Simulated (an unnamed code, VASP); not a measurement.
# MoS2: VASP beside the unnamed code, part 2 of 2

One calculation is typed for both programs; each brings its own data sets. How far apart do they land? Of the first pair: The structure shown is the start of the unnamed-code relaxation below; VASP solves that cell, so the two are compared at the walk's first step.

VASP 6.6.1 and the unnamed code.

So far. Step 4 (Comparison): The forces differ by 2.4 meV/Å r.m.s., which is 0.2 % of the r.m.s. force of 1.231 eV/Å (both taken over all components). Where the cell holds vacuum, a pressure given here is an average over it and none of the material.

## (6) VASP: zone-centre phonons, PBEsol, pair 2

Level of this step: PBEsol, no spin polarisation; plane waves and PAW (Mo_sv, S) (VASP).

The same cell, functional, mesh and smearing now go to VASP, with its own data sets.

File INCAR:

```
SYSTEM = MoS2
PREC = Accurate
ENCUT = 500
EDIFF = 1E-08
NELM = 120
ISMEAR = 1
SIGMA = 0.2
LREAL = .FALSE.
ALGO = Normal
GGA = PS
NBANDS = 19
LASPH = .TRUE.
LORBIT = 11
LWAVE = .FALSE.
LCHARG = .FALSE.
ISIF = 2
LDIPOL = .TRUE.
IDIPOL = 3
DIPOL = 0.5 0.5 0.339
LVHAR = .TRUE.
IBRION = 8
GGA_COMPAT = .FALSE.
NELMDL = -8
KPAR = 2
```

File POSCAR:

```
MoS2
1.0
    3.0186784053      0.0000000000      0.0000000000
   -1.5093392026      2.6142521848      0.0000000000
    0.0000000000      0.0000000000     29.5040000000
Mo S
1 2
Direct
    0.0000000000      0.0000000000      0.3389370933
    0.3333333333      0.6666666667      0.3948655173
    0.6666666667      0.3333333333      0.2830086693
```

File KPOINTS:

```
Automatic mesh
0
Gamma
15 15 1
0 0 0
```

Potentials, in the order of the species: Mo_sv and S (PBE family, release 64).

Started as:

```bash
$ mpirun -np 2 vasp_std
```

Numbers of over 12 decimals in the logs are rounded to 6 here.

The log of the run:

```text
[banner, memory and clock lines left out]
running    2 mpi-ranks, on    1 nodes
[...]
[... a notice as in an earlier step ...]

 LDA part: xc-table for (Slater+PW92), standard interpolation
 POSCAR, INCAR and KPOINTS ok, starting setup
[...]
entering main loop
       N       E                     dE             d eps       ncg     rms          rms(c)
DAV:   1     0.153867418079E+03    0.15387E+03   -0.13008E+04  1450   0.102E+03
DAV:   2    -0.117301914952E+02   -0.16560E+03   -0.16216E+03  1435   0.221E+02
DAV:   3    -0.236967763206E+02   -0.11967E+02   -0.11906E+02  1353   0.561E+01
DAV:   4    -0.238654328542E+02   -0.16866E+00   -0.16701E+00  1420   0.728E+00
[...]
DAV:  28    -0.225089287090E+02   -0.10904E-06   -0.99128E-11   826   0.838E-05    0.583E-05
DAV:  29    -0.225089287360E+02   -0.27009E-07    0.34897E-10   813   0.726E-05    0.276E-05
DAV:  30    -0.225089287437E+02   -0.76957E-08    0.51167E-10   745   0.308E-05
   1 F= -.22508929E+02 E0= -.22509430E+02  d E =0.150308E-02
[...]
RMM:  12    -0.881446882071E-01   -0.23816E-07   -0.58636E-09  8041   0.157E-05    0.312E-06
RMM:  13    -0.881447043677E-01   -0.16161E-07    0.63063E-09  7858   0.115E-05    0.872E-07
RMM:  14    -0.881446999570E-01    0.44107E-08    0.72657E-09  6818   0.877E-06    0.427E-07
 first order change of Fermi-energy   0.17425E-03
 force on displaced ion       2 direction 1 :  -6.822   0.001   0.000
 Linear response progress:
  Degree of freedom:   4/  4
       N       E                     dE             d eps       ncg     rms          rms(c)
RMM:   1    -0.234365708853E+00   -0.23437E+00   -0.34174E-01  2657   0.251E+00
RMM:   2    -0.162167058641E+00    0.72199E-01   -0.27100E-02  1760   0.892E-01    0.488E-01
RMM:   3    -0.159337521821E+00    0.28295E-02   -0.32668E-02  1875   0.600E-01    0.409E-01
RMM:   4    -0.153706041716E+00    0.56315E-02   -0.45183E-03  1578   0.269E-01    0.188E-01
[...]
RMM:  23    -0.154491715956E+00   -0.12417E-06    0.19240E-08  1616   0.141E-05    0.667E-07
RMM:  24    -0.154491768978E+00   -0.53022E-07    0.27708E-08  1632   0.130E-05    0.542E-07
RMM:  25    -0.154491776096E+00   -0.71180E-08    0.28009E-08  1432   0.118E-05    0.144E-07
 first order change of Fermi-energy  -0.71945E+00
 force on displaced ion       2 direction 3 :   0.000  -0.000  -6.798
 Linear response finished
```

OUTCAR, selected parts (step 6):

```text
  Total        2.1210668      2.1210668     -0.0178573      0.0000000      0.0000000      0.0000000
  in kB       14.5955242     14.5955242     -0.1228800      0.0000000      0.0000000      0.0000000
  external PRESSURE =       9.6893895 kB  Pullay stress =       0.0000000 kB

 POSITION                                       TOTAL-FORCE (eV/Angst)
 -----------------------------------------------------------------------------------
      0.00000      0.00000     10.00000         0.000000      0.000000      0.000000
     -0.00000      1.74283     11.65011        -0.000000     -0.000000      0.001651
      1.50934      0.87142      8.34989         0.000000      0.000000     -0.001651
 -----------------------------------------------------------------------------------
    total drift:                               -0.000000     -0.000000      0.000018

[... 2 further parts left out ...]
```

Energies printed during the response cycles are not total energies of the cell.

## (7) Differences

What differs besides the data sets and the points named for the pairs above, as far as they apply: the cutoff is 420 eV in the unnamed code and 500 eV in VASP. Total energies have different zeros and are not compared.

The two programs side by side:

```tsv
quantity	unnamed code	VASP	difference
frequency 1 of the sorted lists (cm⁻¹)	0.0	-262.1	+262.1
```

That frequency is where the two lists differ most. Here are all the zone-centre modes by rising frequency (cm⁻¹; imaginary ones negative). Three are rigid translations and should lie at zero:

```tsv
program	modes
unnamed code	0.0, 0.0, 0.0, 268.8, 268.8, 269.2, 269.2, 388.3, 403.1
VASP	-262.1, -0.2, -0.2, 268.4, 268.4, 269.2, 269.2, 388.5, 449.4
```

Not compared: the zone-centre modes one by one (VASP has an acoustic mode far from zero). Where the cell holds vacuum, a pressure given here is an average over it and none of the material.

## (8) the unnamed code: zone-centre phonons, PBEsol, pair 3

Second derivatives magnify differences that forces hide, and they need a tight electronic threshold.

The cell is taken from a series of runs on this material, whose earlier steps may have relaxed, scaled, displaced or heated it; both programs get it as it stands.

File input.yaml:

```yaml
crystal:
  lattice:
    - [3.0497988012, 0.0, 0.0]
    - [-1.5248994006, 2.6412032383, 0.0]
    - [0.0, 0.0, 29.504]
  atoms:
    - { symbol: Mo, position: [0.0, 0.0, 0.3389370933] }
    - { symbol: S, position: [0.3333333333, 0.6666666667, 0.3944079745] }
    - { symbol: S, position: [0.6666666667, 0.3333333333, 0.2834662121] }
  periodic: [true, true, false]
kpoints:
  mp_grid: { grid: [15, 15, 1] }
hamiltonian:
  xc: pbesol
  pseudopotentials: { kind: paw, paw: { folder: soft_1 }, xc_functional: pbe }
scf:
  occupations: { method: methfessel_paxton, width: 0.2 }
output:
  eigenvalues: true
phonons:
  method: dfpt
```

Started as:

```bash
$ dft run input.yaml --threads 4 --pin off --max-ram 16384MiB --backend cpu --events-out ev --progress --plain --runs-dir out
```

The log of the run:

```text
[...]
Crystal: 3 atoms, lattice volume = 237.659 Å³
Basis set: ecut = 420 eV, 4611 PW (Γ), exchange–correlation on 48×48×400 points (8 copies of the dense FFT grid, shifted against one another)
Bands: 17, of which v1, the nominal top of the filled ones, is band 13 counted from 1 (12 counted from 0)
Symmetry: 12 space group operations
[...]
k-point 2: bands = [... 9 lower, -7.8249, -7.1460, -6.4782, -6.4330, -4.7578, -4.2477, -2.4387, -1.7740]
  k-point 63: bands = [... 9 lower, -9.2849, -9.0511, -8.0713, -5.4748, -4.9162, -3.0749, -2.7383, -0.9087]
[...]
ASR residual: 4.882e-5 → 0.000e0 eV/Å²; symmetrization residual: 1.447e-5 eV/Å²
[...]
ASR residual per site (eV/Å²): 4.88e-5 4.46e-5 3.99e-5
  Γ frequencies (cm⁻¹): 0.00 0.00 0.00 261.73 261.73 267.45 267.45 384.92 402.26
[...]
[key lines of the parts left out:]
SCF converged after 11 iterations
Free energy (F): -6669.296692 eV
Fermi energy:    -5.104846 eV
```

Elapsed: 54 s, on 4 threads of Arm Neoverse V2, shared host; peak memory 1.2 GiB.

## (9) VASP: zone-centre phonons, PBEsol, pair 3

The same cell, functional, mesh and smearing now go to VASP, with its own data sets.

INCAR is that of step 6.

File POSCAR:

```
MoS2
1.0
    3.0497988012      0.0000000000      0.0000000000
   -1.5248994006      2.6412032383      0.0000000000
    0.0000000000      0.0000000000     29.5040000000
Mo S
1 2
Direct
    0.0000000000      0.0000000000      0.3389370933
    0.3333333333      0.6666666667      0.3944079745
    0.6666666667      0.3333333333      0.2834662121
```

KPOINTS is that of step 6.

Started as:

```bash
$ mpirun -np 2 vasp_std
```

The log of the run:

```text
[... set-up lines as in an earlier step ...]
 entering main loop
       N       E                     dE             d eps       ncg     rms          rms(c)
DAV:   1     0.149711504306E+03    0.14971E+03   -0.13046E+04  1458   0.102E+03
DAV:   2    -0.115694389534E+02   -0.16128E+03   -0.15792E+03  1438   0.219E+02
DAV:   3    -0.237832266410E+02   -0.12214E+02   -0.12120E+02  1370   0.560E+01
DAV:   4    -0.239514865322E+02   -0.16826E+00   -0.16702E+00  1432   0.726E+00
[...]
DAV:  29    -0.225442989205E+02   -0.17261E-07    0.48992E-10   812   0.592E-05    0.242E-05
DAV:  30    -0.225442989366E+02   -0.16054E-07    0.46292E-10   752   0.459E-05    0.188E-05
DAV:  31    -0.225442989369E+02   -0.38108E-09    0.60078E-10   693   0.151E-05
   1 F= -.22544299E+02 E0= -.22544851E+02  d E =0.165548E-02
 Linear response reoptimize wavefunctions to high precision
DAV:   1    -0.225442989378E+02   -0.89449E-09    0.60803E-10   704   0.113E-05
DAV:   2    -0.225442989378E+02    0.41837E-10    0.62147E-10   684   0.403E-06
 Linear response DOF=           4
 Linear response progress:
[...]
RMM:  14    -0.889583648662E-01    0.49097E-08   -0.15685E-07  6632   0.113E-05    0.454E-07
RMM:  15    -0.889583638699E-01    0.99627E-09   -0.15961E-07  5473   0.110E-05    0.176E-07
RMM:  16    -0.889583645212E-01   -0.65129E-09   -0.16166E-07  4715   0.108E-05    0.776E-08
 first order change of Fermi-energy   0.19686E-03
 force on displaced ion       2 direction 1 :  -6.629   0.001   0.001
 Linear response progress:
  Degree of freedom:   4/  4
       N       E                     dE             d eps       ncg     rms          rms(c)
RMM:   1    -0.229874314904E+00   -0.22987E+00   -0.33446E-01  2653   0.247E+00
RMM:   2    -0.160206440651E+00    0.69668E-01   -0.26484E-02  1751   0.879E-01    0.474E-01
RMM:   3    -0.156998532612E+00    0.32079E-02   -0.30473E-02  1865   0.580E-01    0.391E-01
RMM:   4    -0.152227095623E+00    0.47714E-02   -0.39618E-03  1580   0.255E-01    0.182E-01
[...]
RMM:  18    -0.152988270098E+00    0.63687E-06    0.11651E-07  1860   0.686E-05    0.692E-06
RMM:  19    -0.152987989482E+00    0.28062E-06    0.29867E-08  1784   0.555E-05    0.478E-06
RMM:  20    -0.152987983745E+00    0.57372E-08    0.23158E-08  1777   0.318E-05    0.133E-06
 first order change of Fermi-energy  -0.71122E+00
 force on displaced ion       2 direction 3 :   0.000  -0.000  -6.776
 Linear response finished
```

Hardware: 2 MPI ranks of Intel Xeon Platinum 8375C at 2.90GHz (Ice Lake), shared host.

Parts of OUTCAR (step 9):

```text
  Total        1.2962875      1.2962875     -0.0154748     -0.0000000      0.0000000      0.0000000
  in kB        8.7389246      8.7389246     -0.1043236     -0.0000000      0.0000000      0.0000000
  external PRESSURE =       5.7911752 kB  Pullay stress =       0.0000000 kB

 POSITION                                       TOTAL-FORCE (eV/Angst)
 -----------------------------------------------------------------------------------
      0.00000      0.00000     10.00000        -0.000000     -0.000000     -0.000000
     -0.00000      1.76080     11.63661         0.000000      0.000000      0.002421
      1.52490      0.88040      8.36339        -0.000000     -0.000000     -0.002421
 -----------------------------------------------------------------------------------
    total drift:                               -0.000000     -0.000000      0.000010

[... 1 part as in an earlier step ...]

[... 1 further part left out ...]
```

## (10) Differences

Both answers:

```tsv
quantity	unnamed code	VASP	difference
frequency 1 of the sorted lists (cm⁻¹)	0.0	-258.3	+258.3
```

That frequency is where the two lists differ most. Here are all the zone-centre modes by rising frequency (cm⁻¹; imaginary ones negative). Three are rigid translations and should lie at zero:

```tsv
program	modes
unnamed code	0.0, 0.0, 0.0, 261.7, 261.7, 267.4, 267.4, 384.9, 402.3
VASP	-258.3, -0.2, -0.2, 261.3, 261.3, 267.3, 267.3, 385.1, 447.0
```

Not compared: the zone-centre modes one by one (VASP has an acoustic mode far from zero). Where the cell holds vacuum, a pressure given here is an average over it and none of the material.

## (11) Results

| Quantity | Value |
| --- | --- |
| r.m.s. force difference (single point, PBEsol, start cell) | 0.20 % of the r.m.s. force |
| difference in frequency 1 of the sorted lists (zone-centre phonons, PBEsol, pair 2) | 262 cm⁻¹ |
| difference in frequency 1 of the sorted lists (zone-centre phonons, PBEsol, pair 3) | 258 cm⁻¹ |

The r.m.s. force difference is 0.20 % of the r.m.s. force (single point, PBEsol, start cell), within the 3 % picked in this series as the mark of a large difference. What causes the difference of the zone-centre phonons, PBEsol, pair 2 pair stays open here. What causes the difference of the zone-centre phonons, PBEsol, pair 3 pair stays open here. 4 further pairs of this series are not shown here. How closely two codes agree says nothing of how well the functional describes the real material.

## Rerun: the dipole correction in a response run

The input of VASP's phonon run in step 6 combines linear response (IBRION = 8) with the dipole correction (LDIPOL). VASP doesn't warn of that, but in this version the combination can spoil the modes that move atoms along the normal. The modes show it: a free slab can be moved in any direction at no cost, so three of them must be zero, yet only two lie within 10 cm⁻¹ of zero.

The rerun leaves the dipole correction out. Changes to INCAR:

```diff
-LDIPOL = .TRUE.
-IDIPOL = 3
-DIPOL = 0.5 0.5 0.339
-LVHAR = .TRUE.
-KPAR = 2
+KPAR = 8
```

KPAR shares the k points among the ranks. Before and after:

| run | LDIPOL |
| --- | --- |
| first run | on |
| rerun | off |
| finite displacements | on |

The modes in cm⁻¹, with imaginary ones negative and each column sorted, so that a row need not be the same vibration throughout:

| no. | first run | rerun | finite displacements | unnamed code, unchanged |
| --- | --- | --- | --- | --- |
| 1 | -262.1 | -0.2 | -0.1 | 0.0 |
| 2 | -0.2 | -0.2 | -0.1 | 0.0 |
| 3 | -0.2 | -0.1 | 0.0 | 0.0 |
| 4 | 268.4 | 268.4 | 268.5 | 268.8 |
| 5 | 268.4 | 268.4 | 268.5 | 268.8 |
| 6 | 269.2 | 269.2 | 269.1 | 269.2 |
| 7 | 269.2 | 269.2 | 269.1 | 269.2 |
| 8 | 388.5 | 388.2 | 388.0 | 388.3 |
| 9 | 449.4 | 403.1 | 403.2 | 403.1 |

Finite displacements (IBRION = 6) are an independent check, and do work with the dipole correction. Row by row, the rerun and that check differ by at most 0.2 cm⁻¹. The first run was on 2 MPI ranks of Intel Xeon Platinum 8375C at 2.90GHz (Ice Lake), shared host. The new runs used another build of VASP 6.6.1, on 8 MPI ranks of AMD EPYC (Zen 3) in a virtual machine, shared host.

Other runs of this study shared this setting, and were rerun too (modes are numbered from the lowest):

| run | quantity | first | rerun |
| --- | --- | --- | --- |
| PBEsol phonon run, first cell vector 3.050 Å (step 9) | mode 1 (cm⁻¹) | -258.3 | -0.2 |
|  | mode 9 (cm⁻¹) | 447.0 | 402.2 |

Row by row, the first run and the rerun differ most at no. 1 (-262.1 against -0.2 cm⁻¹) and no. 9 (449.4 against 403.1 cm⁻¹). Row by row, the rerun and the unnamed code differ by at most 0.4 cm⁻¹. The new values replace the first ones. The other numbers above are still those of the first settings.

[Lines on the potential files, build, host, timing and source positions are cut from VASP's logs without a mark.]

[Logs are printed without paths, hosts, clocks, repeated set-up lines and the standing remarks that a program may print on its own settings, such as how far it seeks lower states.]

[Hosts, paths, dates, database ids (printed as entryN), source tags and the programs' standing remarks are cut or masked in the printed files.]

[VASP runs that did not converge can be left out without a line of their own.]
